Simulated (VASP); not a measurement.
The system is ZrS.

```
Zr S
1.0
     0.00000    2.62500    2.62500
     2.62500    0.00000    2.62500
     2.62500    2.62500    0.00000
Zr S
1 1
Direct
  0.00000 0.00000 0.00000
  0.50000 0.50000 0.50000
```

| Quantity | Value |
| --- | --- |
| Program | VASP 6.6.1 |
| Task | relaxation of cell and atoms |
| Functional | PBEsol |
| Potentials or basis | VASP PAW PBE potentials, release 64 (Zr_sv, S) |
| Cutoff | 600 eV |
| k mesh | 2 × 2 × 2 |
| Occupations | gaussian, width 0.1 eV |
| Spin | no spin polarisation |

At the start: pressure -7.2 GPa; volume 18.09 Å³/atom.

Problem. How do energy, volume and symmetry change on relaxing?

Solution. Over 4 steps the energy falls by 20.3 meV/atom and the volume is 17.22 Å³/atom (-4.8 %); space group Fm-3m (No. 225, to 0.05 Å).

The path:
```
step  energy change (eV)  largest force (eV/Å)  pressure (GPa)  volume (Å³)
   1              0.0000                0.0000           -7.15        36.18
   2              0.0514                0.0000           13.46        32.11
   3             -0.0405                0.0000           -0.14        34.48
   4             -0.0405                0.0000            0.01        34.44
```

Final structure:
```cif
data_structure
_symmetry_space_group_name_H-M 'P 1'
_symmetry_Int_Tables_number 1
_cell_length_a 3.6520
_cell_length_b 3.6520
_cell_length_c 3.6520
_cell_angle_alpha 60.000
_cell_angle_beta 60.000
_cell_angle_gamma 60.000
_cell_volume 34.44
loop_
_atom_site_label
_atom_site_type_symbol
_atom_site_fract_x
_atom_site_fract_y
_atom_site_fract_z
_atom_site_occupancy
Zr1 Zr 0.00000 0.00000 0.00000 1
S1 S 0.50000 0.50000 0.50000 1
```

Caveat: the k points lie up to 1.05 Å⁻¹ apart in the final cell; the PAW data sets were made with another functional, which shifts forces and pressure a little.

The PBEsol cell relaxation behind this (2 atoms in its input) took 17 s of wall time on one MPI rank of AMD EPYC 7R43 (Zen 3). The command was `mpirun -np 1 vasp_std > vasp.out`. The host was shared with other jobs.

A second look at the settings:

There is a warning in the output of the VASP run above:

```
Your highest band is occupied at some k-points! Unless you are
performing a calculation for an insulator or semiconductor, without
unoccupied bands, you have included TOO FEW BANDS!! Please increase
the parameter NBANDS in file INCAR to ensure that the highest band
is unoccupied at all k-points. It is always recommended to include
a few unoccupied bands to accelerate the convergence of
molecular-dynamics runs (even for insulators or semiconductors),
since the presence of unoccupied bands improves wavefunction
prediction and helps to suppress 'band-crossings'.
```

With 13 bands the highest one wasn't always empty. A run without an empty band can't tell whether further states should be occupied, and if they should, its results are off.

The run was repeated with this line in the INCAR, and nothing else changed:

```
NBANDS = 19
```

The warning no longer appears.

|  | first run | second run |
| --- | --- | --- |
| relaxed volume per atom (Å³) | 17.22 | 17.22 |
| relaxed length of the first cell vector (Å) | 3.652 | 3.652 |

Here the values hardly move, which could only be known by checking.

Both runs used VASP 6.6.1, the later one in a build with local bug fixes. The second took 16 s on one core of an Intel Xeon Platinum 8375C, on a shared host.
